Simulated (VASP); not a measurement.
# Ir in VASP: relaxation of the atoms with PBE

Aim: the relaxation of the atoms of Ir with PBE.

All numbers are computed with VASP 6.6.1; they aren't measurements. Logs are shortened: lines on timing, memory, paths and dates and some standing lists are left out, and cuts for length are marked.

### Step 1. The cell of the first run

The cell holds a slab with vacuum, 4 atoms: a = 2.737 Å, b = 2.737 Å, c = 23.704 Å, α = 90.00°, β = 90.00°, γ = 120.00°.

### Step 2. Relaxation of the atoms, PBE

INCAR reads:

```
SYSTEM = Ir
PREC = Accurate
ENCUT = 450
EDIFF = 1E-7
ISMEAR = 0
SIGMA = 0.1
LREAL = .False.
LASPH = .True.
NELM = 120
ALGO = Normal
ISIF = 2
LWAVE = .False.
LCHARG = .False.
LDIPOL = .True.
IDIPOL = 3
DIPOL = 0.5 0.5 0.500
GGA = PE
IBRION = 2
NSW = 90
EDIFFG = -0.03
GGA_COMPAT = .False.
NELMIN = 4
NELMDL = -8
```

KPOINTS reads:

```
Automatic mesh
0
Gamma
  12 12 1
  0 0 0
```

POSCAR reads:

```
Ir
1.0
    2.7369706003      0.0000000000      0.0000000000
   -1.3684853001      2.3702860693      0.0000000000
    0.0000000000      0.0000000000     23.7041814117
Ir
4
Selective dynamics
Direct
    0.6666666667      0.3333333333      0.3585865233  F F F
    0.3333333333      0.6666666667      0.4528621744  F F F
    0.0000000000      0.0000000000      0.5471378256  T T T
    0.6666666667      0.3333333333      0.6414134767  T T T
```

Potentials or basis: VASP PAW PBE potentials, release 64 (Ir).

Run with:

```
> cat potpaw_PBE.64/Ir/POTCAR > POTCAR
> mpirun -np 1 vasp_std > vasp.out
```

OUTCAR:

```text
SYSTEM = Ir
   PREC = Accurate
   ENCUT = 450
   EDIFF = 1E-7
   ISMEAR = 0
   LREAL = .False.
   LASPH = .True.
   NELM = 120
   ISIF = 2
   GGA = PE
   IBRION = 2
   NSW = 90
   EDIFFG = -0.03
   NELMIN = 4
   NELMDL = -8

 ion  position               nearest neighbor table
   1  0.667  0.333  0.359-   2 2.74   2 2.74   2 2.74
   2  0.333  0.667  0.453-   1 2.74   1 2.74   1 2.74   3 2.74   3 2.74   3 2.74
   3  0.000  0.000  0.547-   4 2.74   4 2.74   4 2.74   2 2.74   2 2.74   2 2.74
   4  0.667  0.333  0.641-   3 2.74   3 2.74   3 2.74

  LATTYP: Found a hexagonal cell.
 ALAT       =     2.7369706003
 C/A-ratio  =     8.6607365856

  Lattice vectors:

 A1 = (   2.7369706003,   0.0000000000,   0.0000000000)
 A2 = (  -1.3684853001,   2.3702860693,   0.0000000000)
 A3 = (   0.0000000000,   0.0000000000,  23.7041814117)

Analysis of symmetry for initial positions (statically):
=====================================================================
 Subroutine PRICEL returns:
 Original cell was already a primitive cell.

 Routine SETGRP: Setting up the symmetry group for a
 hexagonal supercell.

 Subroutine GETGRP returns: Found 12 space group operations
 (whereof  6 operations were pure point group operations)
 out of a pool of 24 trial point group operations.

The static configuration has the point symmetry C_3v.
 The point group associated with its full space group is D_3d.

Analysis of symmetry for dynamics (positions and initial velocities):
=====================================================================
 Subroutine PRICEL returns:
 Original cell was already a primitive cell.

 Routine SETGRP: Setting up the symmetry group for a
 hexagonal supercell.

 Subroutine GETGRP returns: Found 12 space group operations
 (whereof  6 operations were pure point group operations)
 out of a pool of 24 trial point group operations.

The dynamic configuration has the point symmetry C_3v.
 The point group associated with its full space group is D_3d.

Analysis of constrained symmetry for selective dynamics:
=====================================================================
 Subroutine PRICEL returns:
 Original cell was already a primitive cell.

 Routine SETGRP: Setting up the symmetry group for a
 hexagonal supercell.

 Subroutine GETGRP returns: Found  6 space group operations
 (whereof  6 operations were pure point group operations)
 out of a pool of 24 trial point group operations.

The constrained configuration has the point symmetry C_3v.

 Subroutine INISYM returns: Found  6 space group operations
 (whereof  6 operations are pure point group operations),
 and found     1 'primitive' translations

----------------------------------------------------------------------------------------

                                     Primitive cell

  volume of cell :     153.7786

  direct lattice vectors                    reciprocal lattice vectors
     2.736970600  0.000000000  0.000000000     0.365367461  0.210945002  0.000000000
    -1.368485300  2.370286069  0.000000000     0.000000000  0.421890004  0.000000000
     0.000000000  0.000000000 23.704181412     0.000000000  0.000000000  0.042186650

  length of vectors
     2.736970600  2.736970600 23.704181412     0.421890004  0.421890004  0.042186650

  position of ions in fractional coordinates (direct lattice)
     0.666666667  0.333333333  0.358586523
     0.333333333  0.666666667  0.452862174
     0.000000000  0.000000000  0.547137826
[... 38 lines left out ...]
  0.083333  0.000000  0.000000      6.000000
  0.166667  0.000000  0.000000      6.000000
  0.250000  0.000000  0.000000      6.000000
  0.333333  0.000000  0.000000      6.000000
  0.416667  0.000000  0.000000      6.000000
[... 11 lines left out ...]
  0.333333  0.250000  0.000000     12.000000
  0.333333  0.333333  0.000000      2.000000
   k-points           NKPTS =     19   k-points in BZ     NKDIM =     19   number of bands    NBANDS=     22
   number of dos      NEDOS =    301   number of ions     NIONS =      4
   total plane-waves  NPLWV =  67200
   dimension x,y,z NGX =    20 NGY =   20 NGZ =  168
   dimension x,y,z NGXF=    40 NGYF=   40 NGZF=  336
   ions per type =               4
   NGX,Y,Z   is equivalent  to a cutoff of  12.15, 12.15, 11.78 a.u.
   NGXF,Y,Z  is equivalent  to a cutoff of  24.30, 24.30, 23.56 a.u.
 SYSTEM =  Ir
   PREC   = accura    normal or accurate (medium, high low for compatibility)
   ISTART =      0    job   : 0-new  1-cont  2-samecut
   ICHARG =      2    charge: 1-file 2-atom 10-const
   ISPIN  =      1    spin polarized calculation?
   LNONCOLLINEAR =      F non collinear calculations
   LSORBIT =      F    spin-orbit coupling
   LASPH  =      T    aspherical Exc in radial PAW
   ENCUT  =  450.0 eV  33.07 Ry    5.75 a.u.   4.73  4.73 41.00*2*pi/ulx,y,z
   NELM   =    120;   NELMIN=  4; NELMDL= -8     # of ELM steps
   EDIFF  = 0.1E-06   stopping-criterion for ELM
   LREAL  =      F    real-space projection
   EDIFFG = -.3E-01   stopping-criterion for IOM
   NSW    =     90    number of steps for IOM
   IBRION =      2    ionic relax: 0-MD 1-quasi-New 2-CG
   NFREE  =      1    steps in history (QN), initial steepest desc. (CG)
   ISIF   =      2    stress and relaxation
   ISYM   =      2    0-nonsym 1-usesym 2-fastsym
   POTIM  = 0.5000    time-step for ionic-motion
   TEBEG  =    0.0;   TEEND  =   0.0 temperature during run
   PSTRESS=    0.0 pullay stress
   NELECT =      36.0000    total number of electrons
   NUPDOWN=      -1.0000    fix difference up-down
   EMIN   =  10.00;   EMAX   =-10.00  energy-range for DOS
   EFERMI =   0.00;   METHOD = LEGACY
   ISMEAR =     0;   SIGMA  =   0.10  broadening in eV -4-tet -1-fermi 0-gaus
   EFERMI_NEDOS =   21; number of points for ismear=-14 and -15
   IALGO  =     38    algorithm
   IMIX   =      4    mixing-type and parameters
     AMIX     =   0.40;   BMIX     =  1.00
     AMIX_MAG =   1.60;   BMIX_MAG =  1.00
  volume/ion in A,a.u.               =      38.44       259.44
  Fermi-wavevector in a.u.,A,eV,Ry     =   1.008967  1.906672 13.850932  1.018015
  Thomas-Fermi vector in A             =   2.141867
   LORBIT       =      0    0 simple, 1 ext, 2 COOP (PROOUT), +10 PAW based schemes
   GGA     = PE    functional components
   LHFCALC =     F    Hartree Fock is set to
   AEXX    =    0.0000 exact exchange contribution
   IVDW    =     0    specifies the selected vdW correction
   LEPSILON=     F    determine dielectric tensor
   LRPA    =     F    only Hartree local field effects (RPA)
 conjugate gradient relaxation of ions
 non-spin polarized calculation
 Gauss-broadening in eV      SIGMA  =   0.10
  energy-cutoff  :      450.00
  volume of cell :      153.78
 maximum number of plane-waves:      3350
 NGX is ok and might be reduce to    20
   NGX =  9   NGY =  9   NGZ = 83

--------------------------------------- Ionic step        1  -------------------------------------------

 number of electron      36.0000001 magnetization

 Free energy of the ion-electron system (eV)
  ---------------------------------------------------
  ext. energy  EPLUGINS =         0.00000000
  ---------------------------------------------------
  free energy    TOTEN  =       -33.58345391 eV

  energy without entropy =      -33.56012677  energy(sigma->0) =      -33.57179034

------------------------ aborting loop because EDIFF is reached ----------------------------------------

  FORCE on cell =-STRESS in cart. coord.  units (eV):
  Direction    XX          YY          ZZ          XY          YZ          ZX
  --------------------------------------------------------------------------------------
  -------------------------------------------------------------------------------------
  Total       -4.3875865     -4.3875865     -2.8527149     -0.0000000      0.0000000      0.0000000
  in kB      -45.7130728    -45.7130728    -29.7216620     -0.0000000      0.0000000      0.0000000
  external PRESSURE =     -40.3826026 kB  Pullay stress =       0.0000000 kB
[... 65 lines left out ...]
 number of electron      36.0000002 magnetization

------------------------ aborting loop because EDIFF is reached ----------------------------------------

 vacuum level on the upper side and lower side of the slab       (xc-potential included)        -0.030        -0.072

  FORCE on cell =-STRESS in cart. coord.  units (eV):
  Direction    XX          YY          ZZ          XY          YZ          ZX
  --------------------------------------------------------------------------------------
  -------------------------------------------------------------------------------------
  Total       -4.1014354     -4.1014354     -1.9057507     -0.0000000     -0.0000000      0.0000000
  in kB      -42.7317422    -42.7317422    -19.8554994     -0.0000000     -0.0000000      0.0000000
  external PRESSURE =     -35.1063280 kB  Pullay stress =       0.0000000 kB
[... 57 lines left out ...]
  FREE ENERGIE OF THE ION-ELECTRON SYSTEM (eV)
  ---------------------------------------------------
  free  energy   TOTEN  =       -33.5964686821 eV

  energy  without entropy=      -33.5731124118  energy(sigma->0) =      -33.58479055

 dipolmoment           0.000000      0.000000      0.000137 electrons x Angstroem

--------------------------------------- Ionic step        5  -------------------------------------------

 number of electron      36.0000000 magnetization

 dipolmoment           0.000000      0.000000     -0.000797 electrons x Angstroem

 Free energy of the ion-electron system (eV)
  ---------------------------------------------------
  ext. energy  EPLUGINS =         0.00000000
  ---------------------------------------------------
  free energy    TOTEN  =       -33.59921006 eV

  energy without entropy =      -33.57621810  energy(sigma->0) =      -33.58771408

 E-fermi :   0.3422     XC(G=0):  -6.0268

 val. band max:        0.3057484332   @ k =   0.3333   0.0000   0.0000
 cond. band min:       0.3750022752   @ k =   0.2500   0.0833   0.0000
 fundamental gap:      0.0692538420
 Fermi energy:         0.3421884772

 k-point     1 :       0.0000    0.0000    0.0000
  band No.  band energies     occupation
      1     -10.0274      2.00000
      2      -8.5245      2.00000
      3      -7.3302      2.00000
      4      -7.2588      2.00000
      5      -3.5204      2.00000
      6      -3.4220      2.00000
[... 464 lines left out ...]
     21       5.7897      0.00000
     22       5.9051      0.00000

------------------------ aborting loop because EDIFF is reached ----------------------------------------

 vacuum level on the upper side and lower side of the slab       (xc-potential included)        -0.020         0.002

  FORCE on cell =-STRESS in cart. coord.  units (eV):
  Direction    XX          YY          ZZ          XY          YZ          ZX
  --------------------------------------------------------------------------------------
  -------------------------------------------------------------------------------------
  Total       -3.8105090     -3.8105090     -0.9306917     -0.0000000     -0.0000000      0.0000000
  in kB      -39.7006592    -39.7006592     -9.6966239     -0.0000000     -0.0000000      0.0000000
  external PRESSURE =     -29.6993141 kB  Pullay stress =       0.0000000 kB
[... 19 lines left out ...]
  FREE ENERGIE OF THE ION-ELECTRON SYSTEM (eV)
  ---------------------------------------------------
  free  energy   TOTEN  =       -33.5992100598 eV

  energy  without entropy=      -33.5762180955  energy(sigma->0) =      -33.58771408

 reached required accuracy - stopping structural energy minimisation

 vacuum level on the upper side and lower side of the slab         5.783         5.805
```

Run time: 5.5 min. Hardware: 1 thread of Intel Xeon Platinum 8259CL at 2.50GHz (Skylake/Cascade Lake), shared host; peak memory 0.26 GiB.

Results:

| Item | Value |
| --- | --- |
| Free energy | -33.5992 eV |
| Energy gained by relaxing | 3.9 meV/atom |
| Ionic steps | 5 |
| Band gap on the k mesh | zero (bands 18 and 19 overlap by 2.31 eV) |

Step by step:
| step | energy change (eV) | largest force on free atoms (eV/Å) | pressure (GPa) |
| --- | --- | --- | --- |
| 1 | 0.0000 | 0.4392 | -4.04 |
| 2 | -0.0069 | 0.2207 | -3.74 |
| 3 | -0.0086 | 0.3074 | -3.51 |
| 4 | -0.0130 | 0.1916 | -3.30 |
| 5 | -0.0158 | 0.0116 | -2.97 |

Final structure:
```cif
data_structure
_symmetry_space_group_name_H-M 'P 1'
_symmetry_Int_Tables_number 1
_cell_length_a 2.7370
_cell_length_b 2.7370
_cell_length_c 23.7042
_cell_angle_alpha 90.000
_cell_angle_beta 90.000
_cell_angle_gamma 120.000
_cell_volume 153.78
loop_
_atom_site_label
_atom_site_type_symbol
_atom_site_fract_x
_atom_site_fract_y
_atom_site_fract_z
_atom_site_occupancy
Ir1 Ir 0.66667 0.33333 0.35859 1
Ir2 Ir 0.33333 0.66667 0.45286 1
Ir3 Ir 0.00000 0.00000 0.54571 1
Ir4 Ir 0.66667 0.33333 0.63838 1
```

Levels at points of the mesh, in eV from the Fermi level:
```
           k point  band 13  band 14  band 15  band 16  band 17  band 18  band 19  band 20  band 21  band 22
(0.00, 0.00, 0.00)    -2.94    -2.85    -2.85    -1.20    -1.20    -0.85    -0.85    -0.66     0.06     0.06
(0.50, 0.00, 0.00)    -0.51    -0.42     0.10     0.59     0.82     1.08     1.11     1.50     1.55     2.64
```

Caveat: spin-orbit coupling is left out, which moves the levels of the heavy elements.

The «fundamental gap» in VASP's log is the distance between the sampled levels on either side of the Fermi energy, which even a metal has on a finite mesh.

Follow-up:

The output of the VASP run above holds a warning:

```
Your highest band is occupied at some k-points! Unless you are
performing a calculation for an insulator or semiconductor, without
unoccupied bands, you have included TOO FEW BANDS!! Please increase
the parameter NBANDS in file INCAR to ensure that the highest band
is unoccupied at all k-points. It is always recommended to include
a few unoccupied bands to accelerate the convergence of
molecular-dynamics runs (even for insulators or semiconductors),
since the presence of unoccupied bands improves wavefunction
prediction and helps to suppress 'band-crossings'.
```

With 22 bands the highest one wasn't always empty. A run without an empty band can't tell whether further states should be occupied, and if they should, its results are off.

The run was repeated with this line in the INCAR, and nothing else changed:

```
NBANDS = 31
```

The warning no longer appears.

|  | first run | second run |
| --- | --- | --- |
| energy per atom, σ → 0 (eV) | -8.3969 | -8.3969 |
| pressure (GPa) | -2.97 | -2.97 |

Here the values hardly move, which could only be known by checking.

Both runs used VASP 6.6.1, the later one in a build with local bug fixes. The second took 211 s on one core of an Intel Xeon 6975P-C, on a shared host.
